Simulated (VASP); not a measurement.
The system is Cs3Ti.

```
Cs Ti
1.0
     5.28343    0.00000    0.00000
     0.00000    5.28343    0.00000
     0.00000    0.00000    5.28343
Cs Ti
3 1
Direct
  0.00000 0.50000 0.50000
  0.50000 0.00000 0.50000
  0.50000 0.50000 0.00000
  0.00000 0.00000 0.00000
```

* Program: VASP 6.6.1
* Task: relaxation of cell and atoms
* Functional: PBE
* Potentials or basis: VASP PAW PBE potentials, release 64 (Cs_sv, Ti_sv)
* Cutoff: 500 eV
* k mesh: 4 × 4 × 4
* Occupations: gaussian, width 0.1 eV
* Spin: no spin polarisation

At the start: pressure 5.0 GPa; volume 36.87 Å³/atom.

Q: How do energy, volume and symmetry change on relaxing?

A: Over 5 steps the energy falls by 299.8 meV/atom and the volume is 66.15 Å³/atom (+79.4 %); space group Pm-3m (No. 221, to 0.1 Å) before and after.

Step by step:
| step | energy change (eV) | largest force (eV/Å) | pressure (GPa) | volume (Å³) |
| --- | --- | --- | --- | --- |
| 1 | 0.0000 | 0.0000 | 5.00 | 147.48 |
| 2 | -0.6153 | 0.0000 | 2.80 | 173.43 |
| 3 | -1.1477 | 0.0000 | 0.54 | 231.79 |
| 4 | -1.1947 | 0.0000 | 0.13 | 254.90 |
| 5 | -1.1993 | 0.0000 | 0.00 | 264.60 |

Final structure:
```
Cs Ti
1.0
     6.41993    0.00000    0.00000
     0.00000    6.41993    0.00000
     0.00000    0.00000    6.41993
Cs Ti
3 1
Cartesian
  0.0000 3.2100 3.2100
  3.2100 0.0000 3.2100
  3.2100 3.2100 0.0000
  0.0000 0.0000 0.0000
```

Caveat: the volume moved by over 15 % at a fixed basis, so the end points are rough; the highest band isn't always empty, so the run may have too few bands.

Run time: the PBE cell relaxation behind this (4 atoms in its input) took 7.5 min of wall time on one MPI rank of Intel Xeon Platinum 8259CL (Skylake/Cascade Lake). Launch command: `mpirun -np 1 vasp_std > vasp.out`. The host was shared, so the time is rough.

Checking the settings:

There is a warning in the output of the VASP run above:

```
Your highest band is occupied at some k-points! Unless you are
performing a calculation for an insulator or semiconductor, without
unoccupied bands, you have included TOO FEW BANDS!! Please increase
the parameter NBANDS in file INCAR to ensure that the highest band
is unoccupied at all k-points. It is always recommended to include
a few unoccupied bands to accelerate the convergence of
molecular-dynamics runs (even for insulators or semiconductors),
since the presence of unoccupied bands improves wavefunction
prediction and helps to suppress 'band-crossings'.
```

With 23 bands the highest one wasn't always empty. A run without an empty band can't tell whether further states should be occupied, and if they should, its results are off.

The run was repeated with this line in the INCAR, and nothing else changed:

```
NBANDS = 33
```

The warning no longer appears.

|  | first run | second run |
| --- | --- | --- |
| relaxed volume per atom (Å³) | 66.15 | 66.22 |
| relaxed length of the first cell vector (Å) | 6.420 | 6.422 |

Here the values hardly move, which could only be known by checking.

Both runs used VASP 6.6.1, the later one in a build with local bug fixes. The second took 210 s on one core of an Intel Xeon 6975P-C, on a shared host.
